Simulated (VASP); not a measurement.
# Interstitial O in SnO2 (Cassiterite), part 2 of 11

Wanted: what interstitial O costs in SnO2 (Cassiterite) and how the lattice relaxes round it. The start is a cell from a database of measured crystal structures.

VASP 6.6.1, plane waves and PAW; the level of theory is named at each step.

So far. Step 2 (Relaxing the host crystal): The run ended after 4 ionic steps, 0.036 eV below its first step, once forces and stress met EDIFFG = -0.02. The relaxed cell has a = 4.772, c = 3.220 Å (conventional setting).

## Step 3: Screening in the host

Level of this step: PBEsol; plane waves and PAW (Sn, O) (VASP).

Charged cells interact with their images through the host's screening, so the correction needs its dielectric constant.

INCAR reads:

```
SYSTEM = SnO2
PREC = Accurate
ENCUT = 400
EDIFF = 1E-08
NELM = 120
ISMEAR = 0
SIGMA = 0.05
LREAL = .FALSE.
ALGO = Normal
GGA = PS
NBANDS = 22
LWAVE = .FALSE.
LCHARG = .FALSE.
KPAR = 8
LASPH = .TRUE.
LEPSILON = .TRUE.
IBRION = 8
NSW = 1
```

POSCAR reads:

```
SnO2
1.0
    4.7720842669      0.0000000000      0.0000000000
    0.0000000000      4.7720842669      0.0000000000
    0.0000000000      0.0000000000      3.2196480841
Sn O
2 4
Direct
    0.5000000000      0.5000000000      0.5000000000
    0.0000000000      0.0000000000      0.0000000000
    0.8064230229      0.1935769771      0.5000000000
    0.6935769771      0.6935769771      0.0000000000
    0.1935769771      0.8064230229      0.5000000000
    0.3064230229      0.3064230229      0.0000000000
```

KPOINTS reads:

```
Automatic mesh
0
Gamma
5 5 7
0 0 0
```

The projector-augmented-wave data sets are Sn and O (PBE family, release 64).

Launch:

```console
> mpirun -np 8 vasp_std
```

The program printed:

```text
[banner, memory and clock lines left out]
running    8 mpi-ranks, on    1 nodes
 distrk:  each k-point on    1 cores,    8 groups
 distr:  one band on    1 cores,    1 groups

 POSCAR found type information on POSCAR SnO
 POSCAR found :  2 types and       6 ions
 [... a notice as in an earlier step ...]

 [... a notice as in an earlier step ...]

 LDA part: xc-table for (Slater+PW92), standard interpolation
 POSCAR, INCAR and KPOINTS ok, starting setup
 FFT: planning ... GRIDC
 FFT: planning ... GRID_SOFT
 FFT: planning ... GRID
 WAVECAR not read
 entering main loop
       N       E                     dE             d eps       ncg     rms          rms(c)
DAV:   1     0.136563820795E+03    0.13656E+03   -0.14204E+04  1064   0.107E+03
DAV:   2    -0.374034440376E+02   -0.17397E+03   -0.16540E+03  1398   0.253E+02
DAV:   3    -0.456598024740E+02   -0.82564E+01   -0.81866E+01  1314   0.588E+01
DAV:   4    -0.457368452621E+02   -0.77043E-01   -0.76988E-01  1268   0.623E+00
DAV:   5    -0.457379462259E+02   -0.11010E-02   -0.11006E-02  1326   0.684E-01    0.152E+01
DAV:   6    -0.403059770999E+02    0.54320E+01   -0.19492E+01  1230   0.280E+01    0.622E+00
DAV:   7    -0.401091283790E+02    0.19685E+00   -0.54285E-01  1254   0.497E+00    0.328E+00
DAV:   8    -0.399784161548E+02    0.13071E+00   -0.10401E-01  1302   0.282E+00    0.311E-01
DAV:   9    -0.399755597173E+02    0.28564E-02   -0.86073E-03  1316   0.600E-01    0.144E-01
DAV:  10    -0.399758657162E+02   -0.30600E-03   -0.52324E-04  1272   0.155E-01    0.254E-02
DAV:  11    -0.399758689848E+02   -0.32685E-05   -0.36642E-05  1308   0.433E-02    0.910E-03
DAV:  12    -0.399758671780E+02    0.18068E-05   -0.19973E-06  1260   0.101E-02    0.185E-03
DAV:  13    -0.399758672835E+02   -0.10552E-06   -0.31002E-07  1320   0.367E-03    0.126E-03
DAV:  14    -0.399758673113E+02   -0.27746E-07   -0.71483E-08  1308   0.184E-03    0.168E-04
DAV:  15    -0.399758672857E+02    0.25589E-07   -0.34881E-09   858   0.440E-04    0.132E-04
DAV:  16    -0.399758672973E+02   -0.11677E-07   -0.24904E-10   804   0.129E-04    0.376E-05
DAV:  17    -0.399758672945E+02    0.28467E-08   -0.13347E-10   810   0.856E-05
   1 F= -.39975867E+02 E0= -.39975867E+02  d E =-.236232E-13
 Linear response reoptimize wavefunctions to high precision
DAV:   1    -0.399758672937E+02    0.76489E-09   -0.14011E-11   822   0.262E-05
DAV:   2    -0.399758672937E+02    0.39108E-10   -0.41271E-13   768   0.102E-05
 Linear response G [H, r] |phi>, progress :
  Direction:   1
       N       E                     dE             d eps       ncg     rms
RMM:   1    -0.125943469939E+03   -0.12594E+03    0.91876E+01  2465   0.979E+01
RMM:   2    -0.123760395592E+03    0.21831E+01   -0.95952E+00  1774   0.191E+01
RMM:   3    -0.123867673719E+03   -0.10728E+00   -0.24338E-01  1801   0.256E+00
RMM:   4    -0.123872495894E+03   -0.48222E-02   -0.66892E-03  1856   0.405E-01
RMM:   5    -0.123872628261E+03   -0.13237E-03   -0.38103E-04  1857   0.792E-02
RMM:   6    -0.123872633616E+03   -0.53554E-05    0.35509E-06  1890   0.189E-02
RMM:   7    -0.123872632873E+03    0.74293E-06    0.33482E-05  1908   0.770E-03
RMM:   8    -0.123872632636E+03    0.23730E-06    0.35879E-05  1757   0.517E-03
RMM:   9    -0.123872631948E+03    0.68797E-06    0.52161E-05  1485   0.465E-03
RMM:  10    -0.123872631198E+03    0.74971E-06    0.56603E-05  1324   0.447E-03
RMM:  11    -0.123872632224E+03   -0.10259E-05   -0.55987E-05  1266   0.443E-03
RMM:  12    -0.123872630130E+03    0.20941E-05    0.88757E-05  1246   0.443E-03
 Linear response G [H, r] |phi>, progress :
  Direction:   2
       N       E                     dE             d eps       ncg     rms
RMM:   1    -0.129873398745E+03   -0.12987E+03    0.10102E+02  2531   0.993E+01
RMM:   2    -0.123763181212E+03    0.61102E+01   -0.10406E+01  1793   0.198E+01
RMM:   3    -0.123840286455E+03   -0.77105E-01   -0.20868E-01  1796   0.238E+00
RMM:   4    -0.123844428658E+03   -0.41422E-02   -0.69961E-03  1857   0.418E-01
RMM:   5    -0.123844548740E+03   -0.12008E-03   -0.54074E-04  1860   0.826E-02
RMM:   6    -0.123844551194E+03   -0.24544E-05   -0.10843E-04  1883   0.196E-02
RMM:   7    -0.123844547245E+03    0.39492E-05   -0.45893E-05  1924   0.801E-03
RMM:   8    -0.123844558153E+03   -0.10907E-04   -0.14263E-04  1811   0.543E-03
RMM:   9    -0.123844582449E+03   -0.24297E-04   -0.37011E-04  1556   0.490E-03
RMM:  10    -0.123844545089E+03    0.37360E-04    0.13171E-04  1427   0.475E-03
RMM:  11    -0.123844580987E+03   -0.35898E-04    0.18826E-04  1375   0.472E-03
RMM:  12    -0.123844545659E+03    0.35328E-04    0.50941E-05  1343   0.470E-03
 Linear response G [H, r] |phi>, progress :
  Direction:   3
       N       E                     dE             d eps       ncg     rms
RMM:   1    -0.127681649441E+03   -0.12768E+03    0.79673E+01  2385   0.964E+01
RMM:   2    -0.123981024688E+03    0.37006E+01   -0.11096E+01  1708   0.182E+01
RMM:   3    -0.123960664074E+03    0.20361E-01   -0.25970E-01  1766   0.241E+00
RMM:   4    -0.123960791490E+03   -0.12742E-03   -0.74123E-03  1847   0.386E-01
RMM:   5    -0.123960849056E+03   -0.57566E-04   -0.28808E-04  1844   0.758E-02
RMM:   6    -0.123960861590E+03   -0.12533E-04   -0.30396E-05  1859   0.170E-02
RMM:   7    -0.123960863091E+03   -0.15009E-05   -0.27962E-05  1811   0.638E-03
RMM:   8    -0.123960863431E+03   -0.34025E-06   -0.29819E-05  1664   0.405E-03
RMM:   9    -0.123960863578E+03   -0.14666E-06   -0.32220E-05  1463   0.358E-03
RMM:  10    -0.123960863605E+03   -0.26998E-07   -0.33570E-05  1297   0.343E-03
RMM:  11    -0.123960863652E+03   -0.47278E-07    0.37427E-06  1216   0.342E-03
RMM:  12    -0.123960863861E+03   -0.20948E-06   -0.95786E-05  1180   0.341E-03
 Linear response to external field (no local field effect), progress :
  Direction:   1
       N       E                     dE             d eps       ncg     rms          rms(c)
RMM:   1    -0.645856656155E+00   -0.64586E+00   -0.30189E+00  1994   0.364E+00
RMM:   2    -0.687608415855E+00   -0.41752E-01   -0.19360E-02  1772   0.695E-01
RMM:   3    -0.687933025759E+00   -0.32461E-03   -0.42448E-04  1797   0.811E-02
RMM:   4    -0.687946244518E+00   -0.13219E-04   -0.17572E-05  1850   0.157E-02
RMM:   5    -0.687946829227E+00   -0.58471E-06   -0.11119E-06  1775   0.329E-03
RMM:   6    -0.687946867997E+00   -0.38770E-07   -0.14600E-07  1508   0.927E-04
RMM:   7    -0.687946870478E+00   -0.24807E-08   -0.77772E-08  1304   0.386E-04
 change of polarisation eV/A/(eV/A) component  1 :     1.376    -0.061    -0.196
 dielectric tensor                  component  1 :     4.396    -0.151    -0.484
 Linear response to external field (no local field effect), progress :
  Direction:   2
[...]
Linear response to external field, progress :
  Direction:   2
       N       E                     dE             d eps       ncg     rms          rms(c)
RMM:   1    -0.690072185003E+00   -0.69007E+00   -0.34094E+00  3018   0.373E+00
RMM:   2    -0.736091303928E+00   -0.46019E-01   -0.20183E-02  2643   0.705E-01    0.139E+00
RMM:   3    -0.725108918905E+00    0.10982E-01   -0.26024E-02  2718   0.858E-01    0.795E-01
RMM:   4    -0.734983180021E+00   -0.98743E-02   -0.68265E-03  2599   0.538E-01    0.340E-01
RMM:   5    -0.752104178713E+00   -0.17121E-01   -0.23776E-03  2741   0.306E-01    0.386E-02
RMM:   6    -0.753651821299E+00   -0.15476E-02   -0.25264E-04  2756   0.919E-02    0.274E-02
RMM:   7    -0.753817011095E+00   -0.16519E-03   -0.53892E-05  2712   0.388E-02    0.331E-03
RMM:   8    -0.753870181497E+00   -0.53170E-04   -0.27202E-06  2767   0.537E-03    0.979E-04
RMM:   9    -0.753901561508E+00   -0.31380E-04   -0.14977E-06  2804   0.174E-03    0.346E-04
RMM:  10    -0.753902430135E+00   -0.86863E-06   -0.10322E-06  2794   0.665E-04    0.520E-05
RMM:  11    -0.753901461617E+00    0.96852E-06   -0.10607E-06  1969   0.263E-04    0.220E-05
RMM:  12    -0.753901696223E+00   -0.23461E-06   -0.13441E-06  1929   0.257E-04    0.106E-05
RMM:  13    -0.753901636599E+00    0.59624E-07   -0.97743E-07  1172   0.225E-04    0.354E-06
 change of polarisation eV/A/(eV/A) component  2 :    -0.040     1.424    -0.150
 dielectric tensor                  component  2 :    -0.099     4.515    -0.371
 Linear response to external field, progress :
  Direction:   3
       N       E                     dE             d eps       ncg     rms          rms(c)
RMM:   1    -0.742664074907E+00   -0.74266E+00   -0.35576E+00  1862   0.384E+00
RMM:   2    -0.774686163249E+00   -0.32022E-01   -0.22750E-02  1722   0.698E-01    0.139E+00
RMM:   3    -0.759443401419E+00    0.15243E-01   -0.10157E-02  1651   0.596E-01    0.803E-01
RMM:   4    -0.785221901017E+00   -0.25778E-01   -0.15830E-02  1655   0.780E-01    0.663E-02
RMM:   5    -0.788031908437E+00   -0.28100E-02   -0.30947E-04  1820   0.114E-01    0.153E-02
RMM:   6    -0.788348850366E+00   -0.31694E-03   -0.57259E-06  1759   0.151E-02    0.303E-03
RMM:   7    -0.788481634017E+00   -0.13278E-03   -0.78985E-07  1835   0.547E-03    0.463E-04
RMM:   8    -0.788500376637E+00   -0.18743E-04   -0.10800E-07  1886   0.892E-04    0.225E-04
RMM:   9    -0.788500574817E+00   -0.19818E-06   -0.87891E-08  1757   0.412E-04    0.197E-05
RMM:  10    -0.788501276021E+00   -0.70120E-06   -0.92667E-08   994   0.195E-04    0.831E-06
 change of polarisation eV/A/(eV/A) component  3 :    -0.194    -0.108     1.484
 dielectric tensor                  component  3 :    -0.479    -0.266     4.663
 Linear response DOF=           4
 Linear response progress:
  Degree of freedom:   1/  4
       N       E                     dE             d eps       ncg     rms          rms(c)
RMM:   1    -0.237328762915E-01   -0.23733E-01   -0.86880E-03  6340   0.120E+00
RMM:   2    -0.177696521691E-01    0.59632E-02   -0.32888E-03  3832   0.345E-01    0.944E-02
RMM:   3    -0.168989928979E-01    0.87066E-03   -0.38861E-04  3907   0.894E-02    0.639E-02
RMM:   4    -0.161732289776E-01    0.72576E-03   -0.44931E-04  4034   0.122E-01    0.152E-02
RMM:   5    -0.161176435910E-01    0.55585E-04   -0.27476E-05  3985   0.234E-02    0.709E-03
RMM:   6    -0.161222864273E-01   -0.46428E-05   -0.19814E-06  3887   0.914E-03    0.197E-03
RMM:   7    -0.161234094541E-01   -0.11230E-05    0.12701E-07  3880   0.194E-03    0.681E-04
RMM:   8    -0.161233375487E-01    0.71905E-07    0.21582E-07  4034   0.113E-03    0.256E-04
RMM:   9    -0.161234233748E-01   -0.85826E-07    0.83856E-08  3924   0.441E-04    0.558E-05
RMM:  10    -0.161234170576E-01    0.63172E-08    0.89290E-08  4008   0.112E-04    0.282E-05
 first order change of Fermi-energy   0.15636E-04
 force on displaced ion       1 direction 1 : -23.644  -0.880   0.000
 Born effective charge ion    1 direction 1 :   4.112  -0.459   0.000
 Linear response progress:
  Degree of freedom:   2/  4
       N       E                     dE             d eps       ncg     rms          rms(c)
RMM:   1    -0.120517166357E-01   -0.12052E-01    0.32310E-03  3099   0.867E-01
RMM:   2    -0.119854877915E-01    0.66229E-04   -0.95280E-04  2580   0.166E-01    0.822E-02
RMM:   3    -0.116967093101E-01    0.28878E-03   -0.44053E-05  2571   0.365E-02    0.499E-02
RMM:   4    -0.114087023080E-01    0.28801E-03   -0.59349E-05  2529   0.434E-02    0.399E-03
RMM:   5    -0.114088830611E-01   -0.18075E-06   -0.14228E-06  2671   0.593E-03    0.154E-03
RMM:   6    -0.114128783094E-01   -0.39952E-05   -0.74557E-08  2693   0.147E-03    0.287E-04
RMM:   7    -0.114123010300E-01    0.57728E-06   -0.29534E-09  2661   0.383E-04    0.619E-05
RMM:   8    -0.114122990252E-01    0.20048E-08   -0.23094E-09  2758   0.138E-04    0.231E-05
 first order change of Fermi-energy  -0.29015E-04
 force on displaced ion       1 direction 3 :   0.000   0.000 -19.562
 Born effective charge ion    1 direction 3 :   0.000   0.000   4.510
 Linear response progress:
  Degree of freedom:   3/  4
       N       E                     dE             d eps       ncg     rms          rms(c)
RMM:   1    -0.373515286130E+00   -0.37352E+00    0.31222E-01  4427   0.363E+00
RMM:   2    -0.370376765254E+00    0.31385E-02   -0.89966E-03  3635   0.478E-01    0.167E-01
RMM:   3    -0.371482862929E+00   -0.11061E-02   -0.87857E-04  3681   0.158E-01    0.913E-02
RMM:   4    -0.372834299073E+00   -0.13514E-02   -0.47312E-04  3615   0.114E-01    0.265E-02
RMM:   5    -0.373035469399E+00   -0.20117E-03   -0.30506E-05  4026   0.272E-02    0.124E-02
RMM:   6    -0.373031214303E+00    0.42551E-05   -0.50866E-06  3884   0.130E-02    0.165E-03
RMM:   7    -0.373050835981E+00   -0.19622E-04   -0.43030E-07  4035   0.253E-03    0.836E-04
RMM:   8    -0.373045622294E+00    0.52137E-05   -0.88252E-08  3987   0.125E-03    0.176E-04
RMM:   9    -0.373045354426E+00    0.26787E-06   -0.18143E-08  4045   0.293E-04    0.101E-04
RMM:  10    -0.373045375074E+00   -0.20647E-07   -0.16929E-08  4005   0.210E-04    0.259E-05
RMM:  11    -0.373045533767E+00   -0.15869E-06   -0.22574E-08  4027   0.126E-04    0.948E-06
RMM:  12    -0.373045471683E+00    0.62084E-07   -0.29621E-08  4090   0.107E-04    0.206E-06
RMM:  13    -0.373045499849E+00   -0.28165E-07   -0.66556E-08  4110   0.993E-05    0.900E-07
RMM:  14    -0.373045497013E+00    0.28357E-08   -0.29808E-08  3383   0.965E-05    0.290E-07
 first order change of Fermi-energy   0.10960E+01
 force on displaced ion       3 direction 1 : -13.196   9.669   0.000
 Born effective charge ion    3 direction 1 :  -2.052   0.730   0.000
 Linear response progress:
  Degree of freedom:   4/  4
       N       E                     dE             d eps       ncg     rms          rms(c)
RMM:   1    -0.359102128770E+00   -0.35910E+00    0.35041E-01  4428   0.359E+00
RMM:   2    -0.357105703154E+00    0.19964E-02   -0.74540E-03  3708   0.441E-01    0.156E-01
RMM:   3    -0.358308082183E+00   -0.12024E-02   -0.56734E-04  3517   0.141E-01    0.849E-02
RMM:   4    -0.359938348917E+00   -0.16303E-02   -0.46256E-04  3419   0.125E-01    0.177E-02
RMM:   5    -0.359849862047E+00    0.88487E-04   -0.23239E-05  3956   0.265E-02    0.164E-03
RMM:   6    -0.359864627523E+00   -0.14765E-04   -0.81477E-07  4199   0.455E-03    0.744E-04
RMM:   7    -0.359861569150E+00    0.30584E-05   -0.47390E-08  4145   0.134E-03    0.168E-04
RMM:   8    -0.359862428384E+00   -0.85923E-06   -0.53325E-08  4054   0.346E-04    0.679E-05
RMM:   9    -0.359862814089E+00   -0.38571E-06   -0.28285E-08  4253   0.189E-04    0.245E-05
RMM:  10    -0.359862644509E+00    0.16958E-06   -0.30334E-08  4074   0.123E-04    0.637E-06
RMM:  11    -0.359862679191E+00   -0.34682E-07   -0.29882E-08  4340   0.104E-04    0.216E-06
RMM:  12    -0.359862684479E+00   -0.52879E-08    0.71864E-09  4006   0.982E-05    0.443E-07
 first order change of Fermi-energy   0.13075E-03
 force on displaced ion       3 direction 3 :  -0.003   0.003 -12.877
 Born effective charge ion    3 direction 3 :   0.000  -0.000  -2.251
 Born effective charges drift removed
 Linear response finished
```

Wall time 2.8 min (8 MPI ranks of Intel Xeon Platinum 8488C (Sapphire Rapids), shared host); peak memory 3.1 GiB; 22 min of CPU time.

## Going back: too coarse a k mesh for the dielectric tensor

The dielectric tensor of the dielectric run in step 3 comes from a 5×5×7 mesh. It converges far more slowly with the k mesh than the energy does, because the transitions with the least energy weigh most and often lie in a small part of the zone. VASP doesn't warn of that, so only denser meshes can show it.

The rerun has a denser mesh (without the modes, to save time). Changes to INCAR:

```diff
-IBRION = 8
-NSW = 1
```

KPOINTS:

```
Automatic mesh
0
Gamma
10 10 14
0 0 0
```

Before and after:

| run | k mesh | ε∞ xx | ε∞ zz | wall time |
| --- | --- | --- | --- | --- |
| first run | 5×5×7 | 4.515 | 4.663 | 2.8 min |
| the same again | 5×5×7 | 4.515 | 4.663 | 1.9 min |
| test | 8×8×11 | 4.388 | 4.631 | 1.8 min |
| rerun | 10×10×14 | 4.379 | 4.630 | 3 min |

The last two rows agree within 0.009 in ε∞, so these results are converged in this setting to about that. The first run was on 8 MPI ranks of Intel Xeon Platinum 8488C (Sapphire Rapids), shared host. The new runs used another build of VASP 6.6.1, on 16 MPI ranks of AMD EPYC (Zen 3) in a virtual machine, shared host.

ε∞ xx goes from 4.515 to 4.379 (-3.0 %). These values supersede the first ones. Other numbers and conclusions above still rest on the first settings, and may be off too.

(Continued in part 3 of 11.)

[Lines on the potential files, build, host, timing and source positions are cut from VASP's logs without a mark.]

[Logs are printed without paths, hosts, clocks, repeated set-up lines and the standing remarks that a program may print on its own settings, such as how far it seeks lower states.]

[Hosts, paths, dates, database ids (printed as entryN), source tags and the programs' standing remarks are cut or masked in the printed files.]

[In band tables of VASP the shares of atoms and orbitals are scaled to a sum of 1 inside the atoms' spheres.]

[Runs that stopped without an error message from VASP are left out.]
